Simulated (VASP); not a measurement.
Input of a VASP 6.6.1 run:

The input POSCAR:

```
Si
1.0
    0.0000000000      2.7176300000      2.7176300000
    2.7176300000      0.0000000000      2.7176300000
    2.7176300000      2.7176300000      0.0000000000
Si
2
Direct
    0.5000000000      0.5000000000      0.5000000000
    0.7500000000      0.7500000000      0.7500000000
```

File INCAR.step1:

```
PREC     = Accurate       # precision mode
ENCUT    = 520            # plane-wave cutoff, eV
ISMEAR   = 0              # smearing method
SIGMA    = 0.02           # smearing width, eV
LREAL    = False          # projectors in reciprocal space
LASPH    = True           # aspherical terms in the spheres
NELM     = 60             # most SCF steps
ALGO     = Normal         # electronic algorithm
ISIF     = 2              # what is computed and relaxed
LWAVE    = True           # write WAVECAR
LCHARG   = False          # write CHGCAR
GGA      = PE             # functional
EDIFF    = 1E-5           # SCF threshold, eV
```

INCAR.step2

```
PREC     = Accurate       # precision mode
ENCUT    = 520            # plane-wave cutoff, eV
EDIFF    = 1E-8           # SCF threshold, eV
ISMEAR   = 0              # smearing method
SIGMA    = 0.02           # smearing width, eV
LREAL    = False          # projectors in reciprocal space
LASPH    = True           # aspherical terms in the spheres
NELM     = 60             # most SCF steps
ALGO     = Normal         # electronic algorithm
ISIF     = 2              # what is computed and relaxed
LWAVE    = False          # write WAVECAR
LCHARG   = False          # write CHGCAR
GGA      = PE             # functional
LHFCALC  = True           # exact exchange
HFSCREEN = 0.2            # screening, 1/A
PRECFOCK = Fast         
LCALCEPS = True         
ISTART   = 1
```

File KPOINTS:

```
Automatic mesh
0
Gamma
  6 6 6
```

Potentials or basis: VASP PAW PBE potentials, release 64 (Si).

The run is started by

```sh
$ cat potpaw_PBE.64/Si/POTCAR > POTCAR
$ cp INCAR.step1 INCAR
$ mpirun -np 1 vasp_std > vasp.out
$ cp INCAR.step2 INCAR
$ mpirun -np 1 vasp_std > vasp.out
```

Estimate the electronic dielectric tensor (diagonal).

10.79.

Predict the Born charges (mean of the diagonal).

Si +0.00 e.

What does it give for the band gap on the k mesh?

1.31 eV, indirect (least direct gap 3.34 eV).

Electronic dielectric tensor:
```
10.79  0.00  0.00
 0.00 10.79  0.00
 0.00  0.00 10.79
```

A k mesh can miss the band edges.

The VASP run behind this (2 atoms in its input) needed 44 min on one MPI rank of AMD EPYC 9R45 (Zen 5). The host was shared, so the time is rough.

Refining the calculation:

The output of the VASP run above holds a warning:

```
One or more components of EFIELD_PEAD are too large for comfort. In
all probability, you are too near to the onset of Zener tunneling.
Possible SOLUTIONS:
) Choose a smaller electric field.
) Use a less dense grid of k-points.
```

The finite field is too strong for this gap and k mesh. Near the onset of Zener tunnelling the polarised state is no longer stable, and the response needn't be linear. A weaker field also needs a tight EDIFF, as the signal shrinks with it.

So the calculation was run again with this line in the INCAR, all else as before:

```
EFIELD_PEAD = 0.002 0.002 0.002
```

The warning no longer appears.

|  | first run | second run |
| --- | --- | --- |
| electronic dielectric constant, mean of the diagonal | 10.79 | 10.89 |

Here the values hardly move, which could only be known by checking.

Both runs used VASP 6.6.1, the later one in a build with local bug fixes. The second took 20 min on one core of an Intel Xeon 6975P-C, on a shared host.
